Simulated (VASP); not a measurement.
The system is GeSbTe3.

```xyz
5
Lattice="4.1538 0.0000 0.0000 0.0000 5.8058 0.0000 0.0000 0.0000 7.5463" Properties=species:S:1:pos:R:3 pbc="T T T"
Ge    0.0000    2.9029    0.0000
Sb    2.0769    0.0000    0.0000
Te    2.0769    0.0000    2.1622
Te    2.0769    0.0000    5.3842
Te    0.0000    2.9029    3.7732
```

The cell was generated, and may not be a known phase.

```yaml
Program: VASP 6.6.1
Task: relaxation of cell and atoms
Functional: PBE
Potentials_or_basis: VASP PAW PBE potentials, release 64 (Ge_d, Sb, Te)
Cutoff: 600 eV
k_mesh: 4 × 4 × 2
Occupations: gaussian, width 0.1 eV
Spin: no spin polarisation
```

At the start: pressure 14.5 GPa; volume 36.40 Å³/atom.

How do energy, volume and symmetry change on relaxing?

Over 19 steps the energy falls by 1506.9 meV/atom and the volume is 30.94 Å³/atom (-15.0 %); space group Pmmm (No. 47, to 0.1 Å) before and after.

The path:
| step | energy change (eV) | largest force (eV/Å) | pressure (GPa) | volume (Å³) |
| --- | --- | --- | --- | --- |
| 1 | 0.0000 | 12.5511 | 14.53 | 181.99 |
| 2 | -4.5780 | 1.7294 | -6.25 | 262.23 |
| 3 | -4.5958 | 1.6552 | -6.31 | 259.02 |
| 4 | -4.6201 | 1.5651 | -6.39 | 255.81 |
| 5 | -5.5478 | 0.1698 | -6.63 | 220.29 |
| 6 | -5.8085 | 1.0254 | -3.59 | 201.50 |
| 7 | -5.8739 | 0.2688 | -5.58 | 209.60 |
| 8 | -5.8966 | 0.4522 | -5.04 | 206.84 |
| 9 | -7.0250 | 0.3104 | -3.77 | 177.77 |
| 10 | -7.4877 | 0.0704 | -0.06 | 155.87 |
| 11 | -7.4897 | 0.1239 | 0.51 | 153.86 |
| 12 | -7.4899 | 0.0968 | 0.23 | 154.84 |
| 13 | -7.5135 | 0.1165 | -0.11 | 155.23 |
| 14 | -7.5164 | 0.1809 | -0.21 | 155.36 |
| 15 | -7.5152 | 0.2510 | -0.38 | 155.59 |
| 16 | -7.5170 | 0.2227 | -0.28 | 155.45 |
| 17 | -7.5310 | 0.0963 | 0.01 | 154.34 |
| 18 | -7.5327 | 0.0055 | 0.19 | 153.71 |
| 19 | -7.5347 | 0.0051 | -0.07 | 154.68 |

Final structure:
```xyz
5
Lattice="3.4728 0.0000 0.0000 0.0000 5.0232 0.0000 0.0000 0.0000 8.8673" Properties=species:S:1:pos:R:3 pbc="T T T"
Ge    3.4728    2.5116    0.0000
Sb    1.7364    0.0000    0.0000
Te    1.7364    5.0232    2.9882
Te    1.7364    0.0000    5.8791
Te    0.0000    2.5116    4.4336
```

Caveat: the k points lie up to 0.45 Å⁻¹ apart in the final cell; the volume moved by over 15 % at a fixed basis, so the end points are rough; the highest band isn't always empty, so the run may have too few bands.

Timing: the PBE cell relaxation behind this (5 atoms in its input) needed 21 min (wall time) on one MPI rank of Intel Xeon Platinum 8375C (Ice Lake). Command: `mpirun -np 1 vasp_std > vasp.out`. The host was shared with other jobs.

Refining the calculation:

The output of the VASP run above holds a warning:

```
Your highest band is occupied at some k-points! Unless you are
performing a calculation for an insulator or semiconductor, without
unoccupied bands, you have included TOO FEW BANDS!! Please increase
the parameter NBANDS in file INCAR to ensure that the highest band
is unoccupied at all k-points. It is always recommended to include
a few unoccupied bands to accelerate the convergence of
molecular-dynamics runs (even for insulators or semiconductors),
since the presence of unoccupied bands improves wavefunction
prediction and helps to suppress 'band-crossings'.
```

With 22 bands the highest one wasn't always empty. A run without an empty band can't tell whether further states should be occupied, and if they should, its results are off.

So the calculation was run again with this line in the INCAR, all else as before:

```
NBANDS = 31
```

The warning no longer appears.

|  | first run | second run |
| --- | --- | --- |
| relaxed volume per atom (Å³) | 30.94 | 30.93 |
| relaxed length of the first cell vector (Å) | 3.473 | 3.460 |
| relaxed length of the second cell vector (Å) | 5.023 | 5.041 |
| relaxed length of the third cell vector (Å) | 8.867 | 8.864 |

Here the values hardly move, which could only be known by checking.

Both runs used VASP 6.6.1, the later one in a build with local bug fixes. The second took 19 min on one core of an Intel Xeon 6975P-C, on a shared host.
